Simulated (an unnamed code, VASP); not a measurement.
# Cross-check of Sb between VASP and the unnamed code, part 2 of 2

One calculation is typed for both programs; each brings its own data sets. How far apart do they land? The cell is taken from a series of runs on this material, whose earlier steps may have relaxed, scaled, displaced or heated it; both programs get it as it stands.

VASP 6.6.1 and the unnamed code.

So far: Starting point; VASP: zone-centre phonons, PBE.

**3. The unnamed code: zone-centre phonons, PBE**

Level of this step: the unnamed code beside VASP: Kohn-Sham DFT, plane waves, PBE (unnamed code).

The unnamed code runs on its PAW soft_1 files.

The same cell, functional and mesh now go to the unnamed code, which takes its cutoff from its data sets.

Contents of input.yaml:

```yaml
crystal:
  lattice:
    - [4.3294204241, 0.0, 0.0]
    - [-2.164710212, 3.749388071, 0.0]
    - [0.0, 0.0, 27.08]
  atoms:
    - { symbol: Sb, position: [0.3333333333, 0.6666666667, 0.3981202778] }
    - { symbol: Sb, position: [0.6666666667, 0.3333333333, 0.3404321594] }
  periodic: [true, true, false]
kpoints:
  mp_grid: { grid: [9, 9, 1] }
hamiltonian:
  xc: pbe
  pseudopotentials: { kind: paw, paw: { folder: soft_1 } }
scf:
  occupations: { method: fixed }
output:
  eigenvalues: true
phonons:
  method: dfpt
```

Launch:

```bash
$ dft run input.yaml --threads 4 --pin off --max-ram 16384MiB --backend cpu --events-out ev --progress --plain --runs-dir out
```

Numbers of over 12 decimals in the logs are rounded to 6 here.

The log of the run:

```text
Warning: crystal.symmetry: narrowed to the stabiliser of the run's FFT grids — unitary ops 12 → 6. A phonons.method: dfpt run fills in the rows of the dynamical matrix that it does not solve by its symmetry operations, which is exact only for operations that map its FFT grids onto themselves: filled in by any other, the frequencies could depend on the order in which like atoms are typed, or, by more than the grids' own error, on where the crystal sits among the grids' points. Excluded: 6 operations. The run can therefore solve more perturbations, solve them on more k-points, or both, and cost more. [rest of the remark cut]
Engine: dft, aarch64-unknown-linux-gnu
Pseudopotentials: kind: paw
Pseudopotential: Sb, paw, valence charge 15, recommended cutoff 420 eV (normal), soft_1/Sb.paw
Functional definition: PBE
  parameter kappa = 0.804
  parameter beta = 0.066725
  exchange = pbe_x(kappa = kappa, mu = beta*pi^2/3)
  correlation = pbe_c(beta = beta)
Crystal: 2 atoms, lattice volume = 439.581 Å³
Basis set: ecut = 420 eV, 8617 PW (Γ), exchange–correlation on 60×60×384 points (8 copies of the dense FFT grid, shifted against one another)
Bands: 19, of which v1, the nominal top of the filled ones, is band 15 counted from 1 (14 counted from 0)
Symmetry: 12 space group operations
k-points: 25 of 81 (irreducible under 2 space group operations, time reversal used)
Non-local potential: Sb, projectors of the file, l = 0: 2, l = 1: 2, l = 2: 2, l = 3: 1
PAW form: soft (Blöchl's): semilocal exchange-correlation on the pseudo side does not see the compensation charge
PAW one-centre angular grid: Sb, 590 points (default); XC on 64 Gauss nodes
Initial density: superposition of atomic densities (neutral atoms: chi_scale 0, normalization atom)
Initial wavefunctions: pseudopotential atomic-orbital guess
Functional: x = pbe(κ = 0.804, μ = 0.219515), c = pbe(β = 0.066725)
iter 1 solved again at ethr=7.26e-4 eV; its pass at ethr=3.10e-3 eV (dr2=2.18e-1 eV) is discarded
SCF iter   1: F=—  HF=-12968.931838 eV  |F-HF|=—  |Δ(HF+E_count)|=         —  Δρ=7.25e-3  dr2=2.20e-1  ethr=7.26e-4  ⟨swp⟩=2.0  Hψ=3414  notcnv=0  defer=42
preconditioner: auto → Resta (q_TF=auto, 1.744 Å⁻¹)  ε∞=1.5  [insulator: Δε(μ)=1.037 eV  Ē_g=7.720 eV  n_scr=44 (ndim 8)  ℏωp=5.6 eV  f_vac=0.772  ε∞_Penn≈1.5  vacuum switching on, ρ_ref=4.3e-3 e/Å³]
SCF iter   2: F=—  HF=-12968.913180 eV  |F-HF|=—  |Δ(HF+E_count)|=   1.87e-2  Δρ=3.76e-3  dr2=5.66e-2  ethr=7.26e-4  ⟨swp⟩=2.0  Hψ=543  notcnv=0  defer=44
SCF iter   3: F=—  HF=-12968.911753 eV  |F-HF|=—  |Δ(HF+E_count)|=   1.43e-3  Δρ=3.61e-4  dr2=6.00e-4  ethr=1.89e-4  ⟨swp⟩=3.6  Hψ=807  notcnv=0  defer=48
SCF iter   4: F=—  HF=-12968.911804 eV  |F-HF|=—  |Δ(HF+E_count)|=   5.08e-5  Δρ=1.58e-4  dr2=1.21e-4  ethr=2.00e-6  ⟨swp⟩=3.3  Hψ=1093  notcnv=0  defer=48
SCF iter   5: F=—  HF=-12968.911794 eV  |F-HF|=—  |Δ(HF+E_count)|=   9.61e-6  Δρ=2.80e-5  dr2=3.65e-6  ethr=4.03e-7  ⟨swp⟩=2.9  Hψ=925  notcnv=0  defer=48
SCF iter   6: F=—  HF=-12968.911794 eV  |F-HF|=—  |Δ(HF+E_count)|=   1.12e-7  Δρ=7.84e-6  dr2=2.31e-7  ethr=1.22e-8  ⟨swp⟩=3.0  Hψ=924  notcnv=0  defer=47
SCF iter   7: F=—  HF=-12968.911862 eV  |F-HF|=—  |Δ(HF+E_count)|=   6.76e-5  Δρ=2.36e-6  dr2=2.02e-8  ethr=7.69e-10  ⟨swp⟩=3.0  Hψ=981  notcnv=0  defer=46
SCF iter   8: F=—  HF=-12968.911862 eV  |F-HF|=—  |Δ(HF+E_count)|=   1.01e-8  Δρ=3.98e-7  dr2=4.71e-10  ethr=6.73e-11  ⟨swp⟩=3.4  Hψ=1050  notcnv=0  defer=45
SCF iter   9: F=-12968.911862 eV  HF=-12968.911862 eV  |F-HF|=3.64e-12  |Δ(HF+E_count)|=  4.86e-10  Δρ=3.01e-8  dr2=7.78e-12  ethr=1.00e-12  ⟨swp⟩=21.6  Hψ=4622  notcnv=0
SCF 1 converged in 9 iterations: F = -12968.911862 eV  dr2 = 7.78e-12
  greatest PAW one-centre occupation: 0.996 electrons in one spin orbital (limit 2), on the Sb atom at site 1 (counted from 0), in its partial waves of l = 2
DFPT response loops at Γ: preconditioner auto → none (the input reference at scf.mixing.eps_inf says where Resta's filter doesn't serve); β = 0.50; Broyden in place of MSR1
SCF converged after 9 iterations
Free energy (F): -12968.911862 eV
Harris-Foulkes:  -12968.911862 eV  (|F-HF|=3.64e-12)
Internal energy: -12968.911862 eV  (E = F + TS)
E sigma→0 (E₀):  -12968.911862 eV
Fermi energy:    -5.097264 eV
--- Per-component energies (eV) ---
  E_band       = -759.277881
  E_kinetic    = 322.176361
  E_local      = -32056.659231  (includes V_loc(G=0)·N_el)
  E_nonlocal   = 778.844827
  E_hartree    = 15544.122612
  E_xc         = -195.677323
  E_vxc        = -178.618108  (∫ρ·V_xc dr)
  E_paw        = -9086.703535  (= ΣΔE_a)
  E_vpaw       = -713.267439  (= ΣTr[D̂ρ^β])
  E_aug_tail   = 0.000276  (compensation charges beyond the density's cutoff)
  E_ewald      = 11724.984152
  E_smearing   = -0.000000  (= −TS)
  E_closure    = 0.000000  (closes the sum)
  Σ components = -12968.911862   (vs F -12968.911862, Δ=0.00e0)
--- Band table (eV; the first three rows and the last of 25) ---
  k-point 0: bands = [... 11 lower, -11.0264, -5.3259, -5.3259, -5.1072, -4.0219, -2.4949, -2.4949, -0.4834]
  k-point 1: bands = [... 11 lower, -11.0788, -6.2039, -5.5509, -5.0973, -3.3589, -2.5571, -2.2483, -0.3503]
  k-point 2: bands = [... 11 lower, -11.3200, -7.1687, -5.9917, -5.1904, -3.5657, -1.8655, -1.8276, -0.0357]
  k-point 24: bands = [... 11 lower, -12.1615, -7.4764, -7.2614, -5.6303, -2.5195, -2.3498, -1.5639, 0.6136]
--- Phonons (Γ-DFPT): 4 representative perturbations + reference, on 25 of 81 k-points (Σ response iterations 16) ---
  ASR residual: 6.391e-5 → 0.000e0 eV/Å²; symmetrization residual: 1.864e-5 eV/Å²
  The last average, over the group as it would stand without the narrowing to the FFT grids, took up to 2.665e-15 eV/Å² of the zone centre's force constants
  ASR residual per site (eV/Å²): 5.67e-5 6.39e-5
  Γ frequencies (cm⁻¹): 0.00 0.00 0.00 148.85 148.85 185.61
  non-analytic LO–TO correction: not included (Born effective charges unavailable; polar crystals: no LO–TO splitting at Γ)
```

Elapsed: 30 s, on 4 threads of Arm Neoverse V1, shared host; peak memory 1.2 GiB.

**4. Side by side**

Known differences besides the potentials themselves: fixed occupations in the unnamed code, narrow Gaussian smearing in VASP; the unnamed code cuts the interaction across the vacuum, VASP repeats the sheet with a dipole correction (LDIPOL); the data sets hold 30 valence electrons in the unnamed code (on its PAW soft_1 files) and 10 in VASP; the cutoff is 420 eV in the unnamed code and 500 eV in VASP. Total energies have different zeros and are not compared.

Both answers:

| quantity | unnamed code | VASP | difference |
| --- | --- | --- | --- |
| optical mode 1 to 2 (cm⁻¹) | 148.8 | 150.7 | -1.22 % |
| optical mode 3 (cm⁻¹) | 185.6 | 188.5 | -1.53 % |

Modes are paired by rising frequency, not by their patterns, so a pair may set unlike modes beside each other; they are those without the splitting of longitudinal modes. Where the cell holds vacuum, a pressure given here is an average over it and none of the material.

**5. What came out**

```yaml
r_m_s_difference_of_the_optical_zone_centre_modes_each_program_s_sorted_by_frequency_zone_centre_phonons_pbe: 2.2 cm⁻¹
difference_in_optical_mode_3_zone_centre_phonons_pbe: -1.5 %
```

The r.m.s. difference of the optical zone-centre modes, each program's sorted by frequency is 2.2 cm⁻¹ (zone-centre phonons, PBE). The data sets hold unlike numbers of valence electrons (30 in the unnamed code and 10 in VASP), so part of the differences may come from the potentials. Among the rows given in per cent, the largest difference of the zone-centre phonons, PBE pair is in optical mode 3, -1.5 %. How closely two codes agree says nothing of how well the functional describes the real material.

**A check: the dipole correction in a response run**

The run discussed here is from an earlier part, so its input isn't shown above.

The input of VASP's phonon run of Sb at PBE combines linear response (IBRION = 8) with the dipole correction (LDIPOL). VASP doesn't warn of that, but in this version the combination can spoil the modes that move atoms along the normal.

The rerun leaves the dipole correction out. Changes to INCAR:

```diff
-LDIPOL = .TRUE.
-IDIPOL = 3
-DIPOL = 0.5 0.5 0.369
-LVHAR = .TRUE.
-KPAR = 2
+KPAR = 4
```

KPAR shares the k points among the ranks. Before and after:

| run | LDIPOL |
| --- | --- |
| first run | on |
| rerun | off |
| finite displacements | on |

The modes in cm⁻¹, with imaginary ones negative and each column sorted, so that a row need not be the same vibration throughout:

| no. | first run | rerun | finite displacements | unnamed code, unchanged |
| --- | --- | --- | --- | --- |
| 1 | 0.0 | 0.0 | 0.0 | 0.0 |
| 2 | 0.0 | 0.0 | 0.0 | 0.0 |
| 3 | 0.0 | 0.0 | 0.0 | 0.0 |
| 4 | 150.7 | 150.7 | 150.5 | 148.8 |
| 5 | 150.7 | 150.7 | 150.5 | 148.8 |
| 6 | 188.5 | 188.4 | 188.4 | 185.6 |

Finite displacements (IBRION = 6) are an independent check, and do work with the dipole correction. Row by row, the rerun and that check differ by at most 0.2 cm⁻¹. The first run was on 2 MPI ranks of Intel Xeon Platinum 8259CL at 2.50GHz (Skylake/Cascade Lake), shared host. The new runs used another build of VASP 6.6.1, on 4 MPI ranks of AMD EPYC (Zen 4) in a virtual machine, shared host.

Row by row, the first run and the rerun differ by at most 0.2 cm⁻¹. Row by row, the rerun and the unnamed code differ by at most 2.8 cm⁻¹. The other numbers above are still those of the first settings.

[Lines on the potential files, build, host, timing and source positions are cut from VASP's logs without a mark.]

[Logs are printed without paths, hosts, clocks, repeated set-up lines and the standing remarks that a program may print on its own settings, such as how far it seeks lower states.]

[Hosts, paths, dates, database ids (printed as entryN), source tags and the programs' standing remarks are cut or masked in the printed files.]

[VASP runs that did not converge can be left out without a line of their own.]
